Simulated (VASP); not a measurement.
Here is a VASP 6.6.1 calculation.

Contents of INCAR:

```
ALGO = Normal
EDIFF = 1E-6
EDIFFG = -0.04
ENCUT = 600
GGA = PE
IBRION = 2
ISIF = 3
ISMEAR = 0
LASPH = True
LCHARG = False
LREAL = False
LWAVE = False
NELM = 60
NSW = 90
PREC = Accurate
SIGMA = 0.1
```

The input KPOINTS:

```
k-points
0
Gamma
  4 4 4
```

File POSCAR:

```
AgOs4
1.0
   -2.6750253000      2.6750253000      2.6750253000
    2.6750253000     -2.6750253000      2.6750253000
    2.6750253000      2.6750253000     -2.6750253000
Ag Os
1 4
Direct
    0.0000000000      0.0000000000      0.0000000000
    0.0000000000      0.0000000000      0.5000000000
    0.5000000000      0.0000000000      0.0000000000
    0.5000000000      0.5000000000      0.5000000000
    0.0000000000      0.5000000000      0.0000000000
```

Potentials or basis: VASP PAW PBE potentials, release 64 (Ag, Os).

The run is started by

```console
$ cat potpaw_PBE.64/Ag/POTCAR potpaw_PBE.64/Os/POTCAR > POTCAR
$ mpirun -np 1 vasp_std > vasp.out
```

Task: What does it give for the relaxed cell?

Result: a = 4.931 Å, b = 4.931 Å, c = 4.931 Å, α = 109.47°, β = 109.47°, γ = 109.47°.

Task: What does it give for the space group after relaxing (to 0.05 Å)?

Result: Im-3m (No. 229).

Step by step:
```
step  energy change (eV)  largest force (eV/Å)  pressure (GPa)  volume (Å³)
   1              0.0000                0.0000           59.97        76.57
   2              7.4901                0.0000          -26.40       159.27
   3             -2.3328                0.0000           -8.25        96.59
   4             -2.4399                0.0000           -2.37        93.43
   5             -2.4485                0.0000            0.04        92.29
```

Caveat: the k points lie up to 0.39 Å⁻¹ apart in the final cell; the volume moved by over 15 % at a fixed basis, so the end points are rough.

Cost: the PBE cell relaxation behind this (5 atoms in its input) took 1.9 min of wall time on one MPI rank of Intel Xeon Platinum 8488C (Sapphire Rapids). The host was shared, so the time is rough.

A closer look at the VASP input:

The output of the VASP run above holds a warning:

```
Your highest band is occupied at some k-points! Unless you are
performing a calculation for an insulator or semiconductor, without
unoccupied bands, you have included TOO FEW BANDS!! Please increase
the parameter NBANDS in file INCAR to ensure that the highest band
is unoccupied at all k-points. It is always recommended to include
a few unoccupied bands to accelerate the convergence of
molecular-dynamics runs (even for insulators or semiconductors),
since the presence of unoccupied bands improves wavefunction
prediction and helps to suppress 'band-crossings'.
```

With 25 bands the highest one wasn't always empty. A run without an empty band can't tell whether further states should be occupied, and if they should, its results are off.

The run was repeated with this line in the INCAR, and nothing else changed:

```
NBANDS = 35
```

The warning no longer appears.

|  | first run | second run |
| --- | --- | --- |
| energy per atom, σ → 0 (eV) | -7.1460 | -7.1492 |
| relaxed volume per atom (Å³) | 18.46 | 18.45 |
| relaxed length of the first cell vector (Å) | 4.931 | 4.930 |

With the change the energy per atom falls by 0.0032 eV. As far as this setting goes, the second run's values are the better ones. But the second run ends far from its input cell, whose plane waves it kept, so it should be relaxed again from there. The other settings and the input cell are as before, and weren't tested.

Both runs used VASP 6.6.1, the later one in a build with local bug fixes that don't change this comparison. The second took 133 s on one core of an Intel Xeon Platinum 8259CL, on a shared host.
